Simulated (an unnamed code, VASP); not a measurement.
# Te in two plane-wave programs

Wanted: the spread between two codes on one cell, functional and k mesh. The cell is taken from a series of runs on this material, whose earlier steps may have relaxed, scaled, displaced or heated it; both programs get it as it stands.

Method: plane waves, with VASP 6.6.1 beside it; G0W0 gap at LDA, in the unnamed code.

## Step 1: Set-up

The structure is trigonal, space group P3_121 (No. 152). The conventional cell has a = 4.457 Å, b = 4.457 Å, c = 5.929 Å, α = 90.00°, β = 90.00°, γ = 120.00°. Nearest to Te lie 2 Te at 2.84 Å.

Structure file:

```cif
data_structure
_symmetry_space_group_name_H-M 'P 1'
_symmetry_Int_Tables_number 1
_cell_length_a 4.4572
_cell_length_b 4.4572
_cell_length_c 5.9290
_cell_angle_alpha 90.000
_cell_angle_beta 90.000
_cell_angle_gamma 120.000
_cell_volume 102.01
loop_
_atom_site_label
_atom_site_type_symbol
_atom_site_fract_x
_atom_site_fract_y
_atom_site_fract_z
_atom_site_occupancy
Te1 Te 0.26330 0.00000 0.33333 1
Te2 Te 0.00000 0.26330 0.66667 1
Te3 Te 0.73670 0.73670 0.00000 1
```

## Step 2: VASP: G0W0 gap, LDA

Quasiparticle shifts depend on high empty states and on the cores, so they are the hardest test of two PAW sets.

Lines of VASP's logs that name or quote its potential files are left out.

The run reads the wave functions of an earlier VASP run, which isn't shown here.

INCAR reads:

```
SYSTEM = Te
PREC = Accurate
ENCUT = 300
ISMEAR = 0
SIGMA = 0.01
LREAL = .FALSE.
GGA = CA
NBANDS = 240
ALGO = EVGW0
NELMGW = 1
ENCUTGW = 100
NOMEGA = 64
PRECFOCK = Fast
NBANDSGW = 32
LWAVE = .FALSE.
LCHARG = .FALSE.
```

POSCAR reads:

```
Te
1.0
    4.4572000000      0.0000000000      0.0000000000
   -2.2286000000      3.8600484297      0.0000000000
    0.0000000000      0.0000000000      5.9290000000
Te
3
Direct
    0.2633000000      0.0000000000      0.3333333333
    0.0000000000      0.2633000000      0.6666666667
    0.7367000000      0.7367000000      0.0000000000
```

KPOINTS reads:

```
Automatic mesh
0
Gamma
6 6 4
0 0 0
```

The projector-augmented-wave data sets are Te_GW (LDA family, release 64).

Launch:

```console
> mpirun -np 16 vasp_std
```

Numbers of over 12 decimals in the logs are rounded to 6 here.

The program printed:

```text
[banner, memory and clock lines left out]
running   16 mpi-ranks, on    1 nodes
 distrk:  each k-point on   16 cores,    1 groups
 distr:  one band on    1 cores,   16 groups

 POSCAR found type information on POSCAR Te
 POSCAR found :  1 types and       3 ions
|                                                                             |
|           W    W    AA    RRRRR   N    N  II  N    N   GGGG   !!!           |
|           W    W   A  A   R    R  NN   N  II  NN   N  G    G  !!!           |
|           W    W  A    A  R    R  N N  N  II  N N  N  G       !!!           |
|           W WW W  AAAAAA  RRRRR   N  N N  II  N  N N  G  GGG   !            |
|           WW  WW  A    A  R   R   N   NN  II  N   NN  G    G                |
|           W    W  A    A  R    R  N    N  II  N    N   GGGG   !!!           |
|                                                                             |
|     For optimal performance we recommend to set                             |
|       NCORE = 2 up to number-of-cores-per-socket                            |
|     NCORE specifies how many cores store one orbital (NPAR=cpu/NCORE).      |
|     This setting can greatly improve the performance of VASP for DFT.       |
|     The default, NCORE=1 might be grossly inefficient on modern             |
|     multi-core architectures or massively parallel machines. Do your [...]  |
|     Unfortunately you need to use the default for GW and RPA                |
|     calculations (for HF NCORE is supported but not extensively tested      |
|     yet).                                                                   |
|                                                                             |

|                                                                             |
|           W    W    AA    RRRRR   N    N  II  N    N   GGGG   !!!           |
|           W    W   A  A   R    R  NN   N  II  NN   N  G    G  !!!           |
|           W    W  A    A  R    R  N N  N  II  N N  N  G       !!!           |
|           W WW W  AAAAAA  RRRRR   N  N N  II  N  N N  G  GGG   !            |
|           WW  WW  A    A  R   R   N   NN  II  N   NN  G    G                |
|           W    W  A    A  R    R  N    N  II  N    N   GGGG   !!!           |
|                                                                             |
|     The default for ENCUTGWSOFT is different in this version of VASP.       |
|     please manually set ENCUTGWSOFT =100 in the INCAR file.                 |
|                                                                             |

 LDA part: xc-table for (Slater(with rela. corr.)+CA(PZ))
 , standard interpolation
 found WAVECAR, reading the header
 POSCAR, INCAR and KPOINTS ok, starting setup
 FFT: planning ... GRIDC
 FFT: planning ... GRID_SOFT
 FFT: planning ... GRID
 reading WAVECAR
 the WAVECAR file was read successfully
 initial charge from wavefunction

 The Fermi energy was updated, please check that it is located mid-gap
 values below the HOMO (VB) or above the LUMO (CB) will cause erroneous energies
 E-fermi :   5.8085

 calculate exact exchange contribution
 the WAVEDER file was read successfully
|                                                                             |
|           W    W    AA    RRRRR   N    N  II  N    N   GGGG   !!!           |
|           W    W   A  A   R    R  NN   N  II  NN   N  G    G  !!!           |
|           W    W  A    A  R    R  N N  N  II  N N  N  G       !!!           |
|           W WW W  AAAAAA  RRRRR   N  N N  II  N  N N  G  GGG   !            |
|           WW  WW  A    A  R   R   N   NN  II  N   NN  G    G                |
|           W    W  A    A  R    R  N    N  II  N    N   GGGG   !!!           |
|                                                                             |
|     Automatic setting of frequency mesh for GW failed. Frequency mesh       |
|     properly not suitable for determining QP energies. Consider             |
|     increasing number of kpoints.                                           |
|                                                                             |

energies w=
    0.000    0.000    0.209    0.000    0.417    0.000    0.624    0.000
    0.830    0.000    1.034    0.000    1.236    0.000    1.435    0.000
    1.632    0.000    1.826    0.000    2.018    0.000    2.206    0.000
    2.392    0.000    2.576    0.000    2.757    0.000    2.936    0.000
    3.114    0.000    3.290    0.000    3.464    0.000    3.638    0.000
    3.811    0.000    3.984    0.000    4.158    0.000    4.332    0.000
    4.507    0.000    4.684    0.000    4.863    0.000    5.045    0.000
    5.230    0.000    5.419    0.000    5.613    0.000    5.812    0.000
    6.018    0.000    6.231    0.000    6.452    0.000    6.683    0.000
    6.925    0.000    7.179    0.000    7.448    0.000    7.732    0.000
    8.037    0.000    8.363    0.000    8.713    0.000    9.093    0.000
    9.507    0.000    9.960    0.000   10.462    0.000   11.018    0.000
   11.643    0.000   12.348    0.000   13.155    0.000   14.085    0.000
   15.171    0.000   16.458    0.000   18.007    0.000   19.907    0.000
   22.295    0.000   25.381    0.000   29.521    0.000   35.357    0.000
   44.185    0.000   59.060    0.000   89.342    0.000  184.244    0.000
 responsefunction array rank=     256
 LDA part: xc-table for (Slater(with rela. corr.)+CA(PZ))
 , standard interpolation

 allocating   4 responsefunctions rank=   256
 shmem allocating  64 responsefunctions rank=   256
 response function shared by NCSHMEM nodes    1
 Doing            4  frequencies on each core in blocks of           64
NQ=   1    0.0000    0.0000    0.0000,
|.........|.........|.........|.........|.........|.........|.........|.........
 performed        967000 updates of chi_q(r,r)
 total number of BLAS operations        434.70 Gflops
NQ=   2    0.1667    0.0000    0.0000,
|.........|.........|.........|.........|.........|.........|.........|.........
 performed       3316000 updates of chi_q(r,r)
 total number of BLAS operations       1411.91 Gflops
NQ=   3    0.3333    0.0000    0.0000,
|.........|.........|.........|.........|.........|.........|.........|.........
 performed       5665000 updates of chi_q(r,r)
 total number of BLAS operations       2423.71 Gflops
NQ=   4    0.5000    0.0000    0.0000,
|.........|.........|.........|.........|.........|.........|.........|.........
 performed       7185000 updates of chi_q(r,r)
 total number of BLAS operations       3067.13 Gflops
NQ=   5    0.1667    0.1667    0.0000,
|.........|.........|.........|.........|.........|.........|.........|.........
 performed       9043000 updates of chi_q(r,r)
 total number of BLAS operations       3902.15 Gflops
NQ=   6    0.3333    0.1667    0.0000,
|.........|.........|.........|.........|.........|.........|.........|.........
 performed      11853000 updates of chi_q(r,r)
 total number of BLAS operations       5112.36 Gflops
NQ=   7    0.3333    0.3333    0.0000,
|.........|.........|.........|.........|.........|.........|.........|.........
 performed      12973000 updates of chi_q(r,r)
 total number of BLAS operations       5578.55 Gflops
NQ=   8    0.0000    0.0000    0.2500,
|.........|.........|.........|.........|.........|.........|.........|.........
 performed      14278000 updates of chi_q(r,r)
 total number of BLAS operations       6140.61 Gflops
NQ=   9    0.1667    0.0000    0.2500,
|.........|.........|.........|.........|.........|.........|.........|.........
 performed      16627000 updates of chi_q(r,r)
 total number of BLAS operations       7178.75 Gflops
NQ=  10    0.0000    0.1667    0.2500,
|.........|.........|.........|.........|.........|.........|.........|.........
 performed      18976000 updates of chi_q(r,r)
 total number of BLAS operations       8216.89 Gflops
NQ=  11    0.3333    0.0000    0.2500,
|.........|.........|.........|.........|.........|.........|.........|.........
 performed      21325000 updates of chi_q(r,r)
 total number of BLAS operations       9185.55 Gflops
NQ=  12    0.0000    0.3333    0.2500,
|.........|.........|.........|.........|.........|.........|.........|.........
 performed      23674000 updates of chi_q(r,r)
 total number of BLAS operations      10154.20 Gflops
NQ=  13    0.5000    0.0000    0.2500,
|.........|.........|.........|.........|.........|.........|.........|.........
 performed      26023000 updates of chi_q(r,r)
 total number of BLAS operations      11183.53 Gflops
NQ=  14    0.1667    0.1667    0.2500,
|.........|.........|.........|.........|.........|.........|.........|.........
 performed      28833000 updates of chi_q(r,r)
 total number of BLAS operations      12414.70 Gflops
NQ=  15    0.3333    0.1667    0.2500,
|.........|.........|.........|.........|.........|.........|.........|.........
 performed      31643000 updates of chi_q(r,r)
 total number of BLAS operations      13614.51 Gflops
NQ=  16   -0.1667    0.5000    0.2500,
|.........|.........|.........|.........|.........|.........|.........|.........
 performed      34453000 updates of chi_q(r,r)
 total number of BLAS operations      14814.32 Gflops
NQ=  17    0.3333    0.3333    0.2500,
|.........|.........|.........|.........|.........|.........|.........|.........
 performed      35942000 updates of chi_q(r,r)
 total number of BLAS operations      15433.81 Gflops
NQ=  18    0.0000    0.0000    0.5000,
|.........|.........|.........|.........|.........|.........|.........|.........
 performed      36909000 updates of chi_q(r,r)
 total number of BLAS operations      15917.51 Gflops
NQ=  19    0.1667    0.0000    0.5000,
|.........|.........|.........|.........|.........|.........|.........|.........
 performed      39258000 updates of chi_q(r,r)
 total number of BLAS operations      17036.69 Gflops
NQ=  20    0.3333    0.0000    0.5000,
|.........|.........|.........|.........|.........|.........|.........|.........
 performed      41607000 updates of chi_q(r,r)
 total number of BLAS operations      18013.90 Gflops
NQ=  21    0.5000    0.0000    0.5000,
|.........|.........|.........|.........|.........|.........|.........|.........
 performed      43127000 updates of chi_q(r,r)
 total number of BLAS operations      18624.18 Gflops
NQ=  22    0.1667    0.1667    0.5000,
|.........|.........|.........|.........|.........|.........|.........|.........
 performed      44985000 updates of chi_q(r,r)
 total number of BLAS operations      19410.60 Gflops
NQ=  23    0.3333    0.1667    0.5000,
|.........|.........|.........|.........|.........|.........|.........|.........
 performed      47795000 updates of chi_q(r,r)
 total number of BLAS operations      20600.04 Gflops
NQ=  24    0.3333    0.3333    0.5000,
|.........|.........|.........|.........|.........|.........|.........|.........
 performed      48915000 updates of chi_q(r,r)
 total number of BLAS operations      21066.23 Gflops
 resolving degeneracies of screened two electron integrals

 calculate QP shifts <psi_nk| G(iteration)W_0 |psi_nk>: iteration 1
 entering main loop
```

From OUTCAR (step 2):

```text
ion  position               nearest neighbor table
   1  0.263  0.000  0.333-   3 2.84   2 2.84   3 3.49   3 3.49   2 3.49   2 3.49
   2  0.000  0.263  0.667-   3 2.84   1 2.84   3 3.49   3 3.49   1 3.49   1 3.49
   3  0.737  0.737  0.000-   2 2.84   1 2.84   1 3.49   2 3.49   2 3.49   1 3.49

  LATTYP: Found a hexagonal cell.
 ALAT       =     4.4572000000
 C/A-ratio  =     1.3302073050

 Subroutine GETGRP returns: Found  6 space group operations
 (whereof  2 operations were pure point group operations)

The static configuration has the point symmetry C_2 .
 The point group associated with its full space group is D_3 .

 Found     24 irreducible k-points:

   k-points           NKPTS =     24   k-points in BZ     NKDIM =    144   number of bands    NBANDS=    240

   dimension x,y,z NGX =    28 NGY =   28 NGZ =   36
   dimension x,y,z NGXF=    56 NGYF=   56 NGZF=   72

   ENCUT  =  300.0 eV  22.05 Ry    4.70 a.u.   6.29  6.29  8.37*2*pi/ulx,y,z

   NELECT =      18.0000    total number of electrons

  energy-cutoff  :      300.00
  volume of cell :      102.01
      direct lattice vectors                 reciprocal lattice vectors
     4.457200000  0.000000000  0.000000000     0.224356098  0.129532054  0.000000000
    -2.228600000  3.860048430  0.000000000     0.000000000  0.259064107  0.000000000
     0.000000000  0.000000000  5.929000000     0.000000000  0.000000000  0.168662506

 k-points in reciprocal lattice and weights: Automatic mesh
   0.00000000  0.00000000  0.00000000       0.007
   0.16666667  0.00000000  0.00000000       0.042
   0.33333333  0.00000000  0.00000000       0.042
   0.50000000  0.00000000  0.00000000       0.021
   0.16666667  0.16666667  0.00000000       0.042
   0.33333333  0.16666667  0.00000000       0.083
   0.33333333  0.33333333  0.00000000       0.014
   0.00000000  0.00000000  0.25000000       0.014
   0.16666667  0.00000000  0.25000000       0.042
[...]
0.33333333  0.16666667  0.50000000       0.083
   0.33333333  0.33333333  0.50000000       0.014

 E-fermi :   5.8085

 QP shifts <psi_nk| G(iteration)W_0 |psi_nk>: iteration 1
 for sc-GW calculations column KS-energies equals QP-energies in previous step
 and V_xc(KS)=  KS-energies - (<T + V_ion + V_H > + <T+V_H+V_ion>^1  + <V_x>^1)
 k-point   1 :       0.0000    0.0000    0.0000
  band No.  KS-energies  QP-energies   sigma(KS)   V_xc(KS)     V^pw_x(r,r')   Z            occupation Imag(sigma)
    ...
      6       2.9586       2.9598     -11.0760     -11.0777     -12.5742       0.7110       2.0000       0.1438
      7       4.1122       4.0132     -10.5613     -10.4202     -12.1304       0.7011       2.0000       0.1179
      8       4.1122       4.0132     -10.5613     -10.4202     -12.1304       0.7011       2.0000       0.1179
      9       5.0300       4.9202     -10.8104     -10.6564     -12.0359       0.7130       2.0000       0.0886
     10       6.7587       7.0228     -10.4867     -10.8565      -7.1996       0.7141       0.0000      -0.0391
     11       6.7587       7.0228     -10.4867     -10.8565      -7.1996       0.7141       0.0000      -0.0391
     12       7.3901       7.6491     -10.3331     -10.6977      -6.6177       0.7102       0.0000      -0.0568
     13      10.6871      10.7482      -8.3907      -8.4722      -3.9327       0.7491       0.0000      -0.1199
    ...

 k-point   2 :       0.1667    0.0000    0.0000
  band No.  KS-energies  QP-energies   sigma(KS)   V_xc(KS)     V^pw_x(r,r')   Z            occupation Imag(sigma)
    ...
      6       2.6637       2.5906     -10.7489     -10.6442     -12.8126       0.6973       2.0000       0.1963
      7       4.4904       4.4322     -10.8531     -10.7714     -12.0309       0.7119       2.0000       0.0992
      8       4.8516       4.7708     -10.9061     -10.7931     -11.9901       0.7149       2.0000       0.0897
      9       4.9937       4.9124     -10.8122     -10.6990     -11.7597       0.7177       2.0000       0.0845
     10       6.5836       6.8463     -10.2777     -10.6398      -7.1848       0.7256       0.0000      -0.0296
     11       6.6929       6.9527     -10.3538     -10.7143      -7.1639       0.7207       0.0000      -0.0348
     12       7.2901       7.5345     -10.2714     -10.6138      -6.6708       0.7139       0.0000      -0.0520
     13      10.1321      10.1816      -8.1055      -8.1715      -3.6927       0.7488       0.0000      -0.1067
    ...

 k-point   3 :       0.3333    0.0000    0.0000
  band No.  KS-energies  QP-energies   sigma(KS)   V_xc(KS)     V^pw_x(r,r')   Z            occupation Imag(sigma)
    ...
      6       2.2009       2.1153     -10.4827     -10.3588     -12.9459       0.6913       2.0000       0.2609
      7       3.3919       3.3262     -10.3210     -10.2275     -11.9775       0.7025       2.0000       0.1582
      8       4.7263       4.6553     -10.7731     -10.6742     -11.7410       0.7179       2.0000       0.0882
      9       4.9439       4.8636     -10.9216     -10.8096     -11.9670       0.7169       2.0000       0.0885
     10       6.6510       6.8913     -10.1483     -10.4785      -6.9754       0.7276       0.0000      -0.0334
     11       6.8210       7.0722     -10.1042     -10.4500      -6.7883       0.7265       0.0000      -0.0371
     12       8.5434       8.7962     -10.9370     -11.2955      -6.9935       0.7050       0.0000      -0.1290
     13       9.1243       9.1523      -7.9512      -7.9881      -3.8111       0.7577       0.0000      -0.0807
    ...

 k-point   4 :       0.5000    0.0000    0.0000
  band No.  KS-energies  QP-energies   sigma(KS)   V_xc(KS)     V^pw_x(r,r')   Z            occupation Imag(sigma)
    ...
      6       2.2330       2.1420     -10.4250     -10.2931     -12.8945       0.6899       2.0000       0.2559
      7       2.2771       2.2012     -10.0358      -9.9266     -12.5084       0.6952       2.0000       0.2923
      8       4.6441       4.5600     -10.6221     -10.5047     -11.5995       0.7167       2.0000       0.0881
      9       4.9202       4.8490     -10.9145     -10.8152     -11.9288       0.7172       2.0000       0.0889
     10       6.6483       6.8823     -10.0763     -10.3966      -6.9026       0.7309       0.0000      -0.0322
     11       6.7533       6.9914     -10.0517     -10.3788      -6.7990       0.7280       0.0000      -0.0356
     12       8.7406       8.7594      -7.9168      -7.9414      -3.8894       0.7609       0.0000      -0.0729
     13       9.4781       9.7411     -11.2159     -11.5906      -6.6992       0.7019       0.0000      -0.2578
    ...

[... 4 further parts left out ...]
```

## Rerun on a finer frequency grid

Before these numbers are used, one warning in the log of VASP's run of step 2 needs an answer:

```text
 -----------------------------------------------------------------------------
|                                                                             |
|           W    W    AA    RRRRR   N    N  II  N    N   GGGG   !!!           |
|           W    W   A  A   R    R  NN   N  II  NN   N  G    G  !!!           |
|           W    W  A    A  R    R  N N  N  II  N N  N  G       !!!           |
|           W WW W  AAAAAA  RRRRR   N  N N  II  N  N N  G  GGG   !            |
|           WW  WW  A    A  R   R   N   NN  II  N   NN  G    G                |
|           W    W  A    A  R    R  N    N  II  N    N   GGGG   !!!           |
|                                                                             |
|     Automatic setting of frequency mesh for GW failed. Frequency mesh       |
|     properly not suitable for determining QP energies. Consider             |
|     increasing number of kpoints.                                           |
|                                                                             |
 -----------------------------------------------------------------------------
```

With NOMEGA = 64 and the range left to VASP, the grid reaches 184 eV, and near 10 eV its points lie 0.50 eV apart. Its first step, 0.21 eV, is too large beside a starting gap of 0.10 eV. The warning suggests more k points, but the grid itself can be refined on the same mesh. A coarse grid also brings a wide broadening, because the default CSHIFT goes as OMEGAMAX/NOMEGA, and that shifts the quasiparticle levels.

The rerun takes more frequencies, sets the end of the grid's dense part (OMEGAMAX), and fixes CSHIFT so that grid and broadening can be tested one at a time. After a fresh ground state and empty bands, the GW step runs with these changes:

```diff
-NOMEGA = 64
+NOMEGA = 768
+MAXMEM = 1400
+OMEGAMAX = 30
+CSHIFT = 0.2
```

MAXMEM only caps each rank's memory. The series that tests it:

| run | NOMEGA | OMEGAMAX (eV) | CSHIFT (eV) | spacing near 10 eV (eV) | grid warning | gap (eV) |
| --- | --- | --- | --- | --- | --- | --- |
| first run | 64 | default | default | 0.50 | yes | 0.421 |
| the same again | 64 | default | default | 0.50 | yes | 0.421 |
| test | 192 | 30 | 0.4 | 0.12 | yes | 0.433 |
| test | 192 | 30 | 0.2 | 0.12 | yes | 0.409 |
| test | 384 | 30 | 0.2 | 0.06 | yes | 0.409 |
| rerun | 768 | 30 | 0.2 | 0.04 | no | 0.408 |

Doubling the grid from 384 to 768 points moves the gap by 1 meV, and the warning is gone. Halving the broadening from 0.4 to 0.2 eV moves it by 23 meV. That leaves about 0.02 eV of doubt from the frequency integration. Differences are taken before rounding. The first run was on 16 MPI ranks of AMD EPYC 9R45 (Zen 5), shared host. The new runs used another build of VASP 6.6.1, on 16 MPI ranks of AMD EPYC (Zen 3) in a virtual machine, shared host.

The gap goes from 0.421 to 0.408 eV. So the coarse grid happened to matter little here, which only the rerun could show. The reruns keep the bands, response cutoff and k mesh of the first, so they say nothing about convergence in those.

(Continued in part 2 of 2.)

[Lines on the potential files, build, host, timing and source positions are cut from VASP's logs without a mark.]

[Logs are printed without paths, hosts, clocks, repeated set-up lines and the standing remarks that a program may print on its own settings, such as how far it seeks lower states.]

[Hosts, paths, dates, database ids (printed as entryN), source tags and the programs' standing remarks are cut or masked in the printed files.]
